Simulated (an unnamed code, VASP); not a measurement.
# Two plane-wave programs on MgO

```
CELL_PARAMETERS angstrom
0.00000 2.13515 2.13515
2.13515 0.00000 2.13515
2.13515 2.13515 0.00000
ATOMIC_POSITIONS crystal
Mg 0.00000 0.00000 0.00000
O 0.50000 0.50000 0.50000
```

Alike in both runs: task relaxation of cell and atoms; functional LDA; k mesh 8 × 8 × 8; occupations gaussian, width 0.1 eV; no spin polarisation.

|  | VASP | unnamed code |
| --- | --- | --- |
| version | VASP 6.6.1 | unnamed code |
| potentials or method | VASP PAW LDA potentials, release 64 (Mg_sv, O), cutoff 600 eV | scalar-relativistic, plane waves, PAW |
| valence electrons in the cell | 16 | 16 |

|  | VASP | unnamed code | unnamed code less VASP |
| --- | --- | --- | --- |
| gap on the k mesh at the Fermi level, each at its own relaxed structure (eV) | 5.05 | 5.03 | -0.014 |
| relaxed volume (Å³/atom) | 9.00 | 8.99 | -0.008 |
| relaxed cell length with the largest relative difference (Å) | 2.942 | 2.941 | -0.0009 |

LDA's correlation is that of Perdew and Zunger in VASP and of Perdew and Wang (1992) in the unnamed code.

Noted on VASP's run: the cutoff is short for stress, so the pressure is rough.

A second look at the settings:

There is a fault in the input of the VASP run above. ENCUT = 600 eV leaves little margin over the default cutoff (ENMAX) of the Mg_sv potential. An incomplete basis shows most in the stress, where it acts as a false pressure (Pulay stress), and so also in a relaxed cell. The usual choice for stresses is about 1.3 times the largest ENMAX.

So the calculation was run again with this line in the INCAR, all else as before:

```
ENCUT = 650
```

|  | first run | second run |
| --- | --- | --- |
| relaxed volume per atom (Å³) | 9.00 | 8.99 |
| relaxed length of the first cell vector (Å) | 2.942 | 2.940 |
| gap on the k mesh (eV) | 5.05 | 5.06 |

Here the values hardly move, which could only be known by checking.

Both runs used VASP 6.6.1, the later one in a build with local bug fixes that don't change this comparison.

The programs were launched with these commands:

- VASP: `mpirun -np 1 vasp_std > vasp.out`
- unnamed code: `dft run input.yaml --threads 1 --pin off --max-ram 3072MiB --backend cpu --events-out ev --progress --plain --runs-dir out`
